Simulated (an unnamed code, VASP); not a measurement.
# Cross-check of CdSe (Cadmoselite) between VASP and the unnamed code, part 2 of 3

Aim: how closely do two programs agree when they are given the same cell, functional and k mesh? The cell is taken from a series of runs on this material, whose earlier steps may have relaxed, scaled, displaced or heated it; both programs get it as it stands.

VASP 6.6.1 and the unnamed code.

So far: The structure; VASP: zone-centre phonons, PBE.

## Step 2: VASP: zone-centre phonons, PBE (continued)

Level of this step: PBE; plane waves and PAW (Cd, Se) (VASP).

OUTCAR, selected parts (step 2):

```text
ion  position               nearest neighbor table
   1  0.333  0.667  0.005-   4 2.68   4 2.68   4 2.68   3 2.69
   2  0.667  0.333  0.505-   3 2.68   3 2.68   3 2.68   4 2.69
   3  0.333  0.667  0.380-   2 2.68   2 2.68   2 2.68   1 2.69
   4  0.667  0.333  0.880-   1 2.68   1 2.68   1 2.68   2 2.69

  LATTYP: Found a hexagonal cell.
 ALAT       =     4.3830380530
 C/A-ratio  =     1.6324318841

 Subroutine GETGRP returns: Found 12 space group operations
 (whereof  6 operations were pure point group operations)

The static configuration has the point symmetry C_3v.
 The point group associated with its full space group is C_6v.

 Found     48 irreducible k-points:

   k-points           NKPTS =     48   k-points in BZ     NKDIM =     48   number of bands    NBANDS=     24

   dimension x,y,z NGX =    32 NGY =   32 NGZ =   54
   dimension x,y,z NGXF=    64 NGYF=   64 NGZF=  108

   ENCUT  =  500.0 eV  36.75 Ry    6.06 a.u.   7.99  7.99 13.05*2*pi/ulx,y,z

   NELECT =      36.0000    total number of electrons

 k-points in reciprocal lattice and weights: Automatic mesh
   0.00000000  0.00000000  0.00000000       0.002
   0.11111111 -0.00000000  0.00000000       0.012
   0.22222222 -0.00000000  0.00000000       0.012
   0.33333333  0.00000000  0.00000000       0.012
   0.44444444 -0.00000000  0.00000000       0.012
   0.11111111  0.11111111  0.00000000       0.012
   0.22222222  0.11111111  0.00000000       0.025
   0.33333333  0.11111111  0.00000000       0.025
   0.44444444  0.11111111  0.00000000       0.012
[...]
0.33333333  0.22222222  0.50000000       0.025
   0.33333333  0.33333333  0.50000000       0.004

 average (electrostatic) potential at core
       1 -40.3181       2 -40.3181       3 -56.7671       4 -56.7671

[...]
4.383038053  0.000000000  0.000000000     0.228152251  0.131723764  0.000000000
    -2.191519026  3.795822300  0.000000000     0.000000000  0.263447528  0.000000000
     0.000000000  0.000000000  7.155011067     0.000000000  0.000000000  0.139762188

 POSITION                                       TOTAL-FORCE (eV/Angst)
 -----------------------------------------------------------------------------------
     -0.00000      2.53055      0.03316         0.000000     -0.000000      0.000467
      2.19152      1.26527      3.61067        -0.000000      0.000000      0.000467
     -0.00000      2.53055      2.72151        -0.000000      0.000000     -0.000467
      2.19152      1.26527      6.29902        -0.000000      0.000000     -0.000467
 -----------------------------------------------------------------------------------
    total drift:                               -0.000000     -0.000000      0.000370

 MACROSCOPIC STATIC DIELECTRIC TENSOR (including local field effects in DFT)
 ------------------------------------------------------
           9.913081    -0.000000     0.000000
           0.000000     9.913081     0.000000
           0.000000     0.000000     9.555207
 ------------------------------------------------------

 PIEZOELECTRIC TENSOR (including local field effects)  for field in x, y, z        (C/m^2)
          XX          YY          ZZ          XY          YZ          ZX
  --------------------------------------------------------------------------------
  x     0.00000    -0.00000     0.00000     0.00000     0.00000     0.38536
  y     0.00000    -0.00000    -0.00000     0.00000     0.38536     0.00000
  z     0.37159     0.37159    -0.76410     0.00000     0.00000     0.00000

 BORN EFFECTIVE CHARGES (including local field effects) (in |e|, cummulative output)
 ---------------------------------------------------------------------------------
 ion    1
    1     2.28003     0.00000     0.00000
    2     0.00000     2.28003     0.00000
    3     0.00000     0.00000     2.38963
 ion    2
    1     2.28003    -0.00000     0.00000
    2     0.00000     2.28003     0.00000
    3     0.00000     0.00000     2.38963
 ion    3
    1    -2.28003     0.00000     0.00000
    2     0.00000    -2.28003     0.00000
    3     0.00000     0.00000    -2.38963
 ion    4
    1    -2.28003     0.00000     0.00000
    2     0.00000    -2.28003     0.00000
    3     0.00000     0.00000    -2.38963

 Eigenvectors and eigenvalues of the dynamical matrix
 ----------------------------------------------------

   1 f  =    5.233679 THz    32.884172 2PiTHz  174.576724 cm-1    21.644745 meV
             X         Y         Z           dx          dy          dz
     -0.000000  2.530548  0.033164    -0.000000   -0.000000    0.256170
      2.191519  1.265274  3.610670     0.000000    0.000000   -0.256170
     -0.000000  2.530548  2.721515    -0.000000   -0.000000   -0.659073
      2.191519  1.265274  6.299020     0.000000    0.000000    0.659073

   2 f  =    4.823371 THz    30.306133 2PiTHz  160.890332 cm-1    19.947850 meV
             X         Y         Z           dx          dy          dz
     -0.000000  2.530548  0.033164    -0.000000    0.413222   -0.000000
      2.191519  1.265274  3.610670     0.000000   -0.413222   -0.000000
     -0.000000  2.530548  2.721515    -0.000000    0.573801    0.000000
      2.191519  1.265274  6.299020     0.000000   -0.573801    0.000000

   3 f  =    4.823371 THz    30.306133 2PiTHz  160.890332 cm-1    19.947850 meV
             X         Y         Z           dx          dy          dz
     -0.000000  2.530548  0.033164     0.413222    0.000000   -0.000000
      2.191519  1.265274  3.610670    -0.413222   -0.000000   -0.000000
     -0.000000  2.530548  2.721515     0.573801    0.000000    0.000000
      2.191519  1.265274  6.299020    -0.573801   -0.000000    0.000000

   4 f  =    4.762785 THz    29.925460 2PiTHz  158.869404 cm-1    19.697287 meV
             X         Y         Z           dx          dy          dz
     -0.000000  2.530548  0.033164    -0.000002   -0.454269    0.000000
      2.191519  1.265274  3.610670    -0.000002   -0.454269    0.000000
     -0.000000  2.530548  2.721515     0.000002    0.541886   -0.000000
      2.191519  1.265274  6.299020     0.000002    0.541886   -0.000000

   5 f  =    4.762785 THz    29.925460 2PiTHz  158.869404 cm-1    19.697287 meV
             X         Y         Z           dx          dy          dz
     -0.000000  2.530548  0.033164     0.454269   -0.000002   -0.000000
      2.191519  1.265274  3.610670     0.454269   -0.000002   -0.000000
     -0.000000  2.530548  2.721515    -0.541886    0.000002    0.000000
      2.191519  1.265274  6.299020    -0.541886    0.000002    0.000000

   6 f  =    4.619225 THz    29.023446 2PiTHz  154.080757 cm-1    19.103571 meV
             X         Y         Z           dx          dy          dz
     -0.000000  2.530548  0.033164     0.000000    0.000000    0.453699
      2.191519  1.265274  3.610670     0.000000    0.000000    0.453699
     -0.000000  2.530548  2.721515    -0.000000   -0.000000   -0.542362
      2.191519  1.265274  6.299020    -0.000000   -0.000000   -0.542362

   7 f  =    3.520255 THz    22.118413 2PiTHz  117.423060 cm-1    14.558597 meV
             X         Y         Z           dx          dy          dz
     -0.000000  2.530548  0.033164     0.000000   -0.000000    0.659073
      2.191519  1.265274  3.610670    -0.000000   -0.000000   -0.659073
     -0.000000  2.530548  2.721515     0.000000    0.000000    0.256170
      2.191519  1.265274  6.299020    -0.000000   -0.000000   -0.256170

   8 f  =    1.028692 THz     6.463465 2PiTHz   34.313485 cm-1     4.254328 meV
             X         Y         Z           dx          dy          dz
     -0.000000  2.530548  0.033164     0.000082   -0.573801    0.000000
      2.191519  1.265274  3.610670    -0.000082    0.573801    0.000000
     -0.000000  2.530548  2.721515    -0.000059    0.413222    0.000000
      2.191519  1.265274  6.299020     0.000059   -0.413222    0.000000

   9 f  =    1.028692 THz     6.463465 2PiTHz   34.313485 cm-1     4.254328 meV
             X         Y         Z           dx          dy          dz
     -0.000000  2.530548  0.033164    -0.573801   -0.000082   -0.000000
      2.191519  1.265274  3.610670     0.573801    0.000082   -0.000000
     -0.000000  2.530548  2.721515     0.413222    0.000059   -0.000000
      2.191519  1.265274  6.299020    -0.413222   -0.000059   -0.000000

  10 f/i=    0.000571 THz     0.003588 2PiTHz    0.019047 cm-1     0.002362 meV
             X         Y         Z           dx          dy          dz
     -0.000000  2.530548  0.033164    -0.450311   -0.301431    0.000000
      2.191519  1.265274  3.610670    -0.450311   -0.301431    0.000000
     -0.000000  2.530548  2.721515    -0.377500   -0.252693    0.000000
      2.191519  1.265274  6.299020    -0.377500   -0.252693    0.000000

  11 f/i=    0.000571 THz     0.003588 2PiTHz    0.019047 cm-1     0.002362 meV
             X         Y         Z           dx          dy          dz
     -0.000000  2.530548  0.033164     0.301431   -0.450311    0.000000
      2.191519  1.265274  3.610670     0.301431   -0.450311    0.000000
     -0.000000  2.530548  2.721515     0.252693   -0.377500    0.000000
      2.191519  1.265274  6.299020     0.252693   -0.377500    0.000000

  12 f/i=    0.004296 THz     0.026990 2PiTHz    0.143287 cm-1     0.017765 meV
             X         Y         Z           dx          dy          dz
     -0.000000  2.530548  0.033164     0.000000   -0.000000   -0.542362
      2.191519  1.265274  3.610670     0.000000   -0.000000   -0.542362
     -0.000000  2.530548  2.721515     0.000000   -0.000000   -0.453699
      2.191519  1.265274  6.299020     0.000000   -0.000000   -0.453699

 MACROSCOPIC STATIC DIELECTRIC TENSOR IONIC CONTRIBUTION
 ------------------------------------------------------
           3.671189     0.000000    -0.000000
           0.000000     3.671189     0.000000
          -0.000000     0.000000     4.288752
 ------------------------------------------------------

 ELASTIC MODULI CONTR FROM IONIC RELAXATION (kBar)
 Direction    XX          YY          ZZ          XY          YZ          ZX
 --------------------------------------------------------------------------------
 XX        -216.8486     92.4195    118.8555     -0.0000      0.0000      0.0000
 YY          92.4195   -216.8486    118.8555      0.0000      0.0000      0.0000
 ZZ         118.8555    118.8555   -227.0630     -0.0000      0.0000     -0.0000
 XY          -0.0000      0.0000     -0.0000   -154.6341     -0.0000      0.0000
 YZ          -0.0000      0.0000      0.0000     -0.0000    -57.5588     -0.0000
 ZX           0.0000      0.0000     -0.0000      0.0000     -0.0000    -63.7984
 --------------------------------------------------------------------------------

 PIEZOELECTRIC TENSOR IONIC CONTR  for field in x, y, z        (C/m^2)
          XX          YY          ZZ          XY          YZ          ZX
  --------------------------------------------------------------------------------
  x     0.00000     0.00000    -0.00000     0.00000    -0.00000    -0.45539
  y    -0.00000     0.00000     0.00000    -0.00000    -0.43255    -0.00000
  z    -0.48605    -0.48605     0.92856     0.00000    -0.00000     0.00000
```

With a direct gap this small, the dielectric response converges slowly with the mesh, so tensor and charges are uncertain; a mesh that holds the point of the least gap tends to give too large a tensor.

## A fault in the set-up: too coarse a k mesh for the dielectric tensor

The dielectric tensor of VASP's phonon run of CdSe at PBE comes from a 9×9×6 mesh. It converges far more slowly with the k mesh than the energy does, because the transitions with the least energy weigh most and often lie in a small part of the zone. VASP doesn't warn of that, so only denser meshes can show it.

The rerun has a denser mesh (without the modes, to save time). Changes to INCAR:

```diff
-IBRION = 8
-KPAR = 2
```

KPOINTS:

```
Automatic mesh
0
Gamma
36 36 24
0 0 0
```

Before and after:

| run | k mesh | ε∞ xx | ε∞ zz | Born charge xx of the first Cd (e) | Born charge xx of the first Se (e) |
| --- | --- | --- | --- | --- | --- |
| first run | 9×9×6 | 9.913 | 9.555 | 2.280 | -2.280 |
| the same again | 9×9×6 | 9.913 | 9.555 | 2.280 | -2.280 |
| test | 14×14×9 | 8.153 | 8.103 | 2.243 | -2.243 |
| test | 18×18×12 | 7.860 | 7.861 | 2.237 | -2.237 |
| test | 27×27×18 | 7.730 | 7.773 | 2.235 | -2.235 |
| rerun | 36×36×24 | 7.713 | 7.765 | 2.235 | -2.235 |

The last step of the series changes these results by at most 0.017 in ε∞ and 0.001 e, which is about how well the rerun is converged in this setting. The first run was on 2 MPI ranks of Intel Xeon Platinum 8488C (Sapphire Rapids), shared host. The new runs used another build of VASP 6.6.1, and the rerun was on 4 MPI ranks of AMD EPYC (Zen 4) in a virtual machine, shared host.

ε∞ xx goes from 9.913 to 7.713 (-22.2 %) and ε∞ zz goes from 9.555 to 7.765 (-18.7 %). The new values replace the first ones. Whatever else rests on the first run is still printed as it gave it, and may be off too.

(Continued in part 3 of 3.)

[Lines on the potential files, build, host, timing and source positions are cut from VASP's logs without a mark.]

[Logs are printed without paths, hosts, clocks, repeated set-up lines and the standing remarks that a program may print on its own settings, such as how far it seeks lower states.]

[Hosts, paths, dates, database ids (printed as entryN), source tags and the programs' standing remarks are cut or masked in the printed files.]
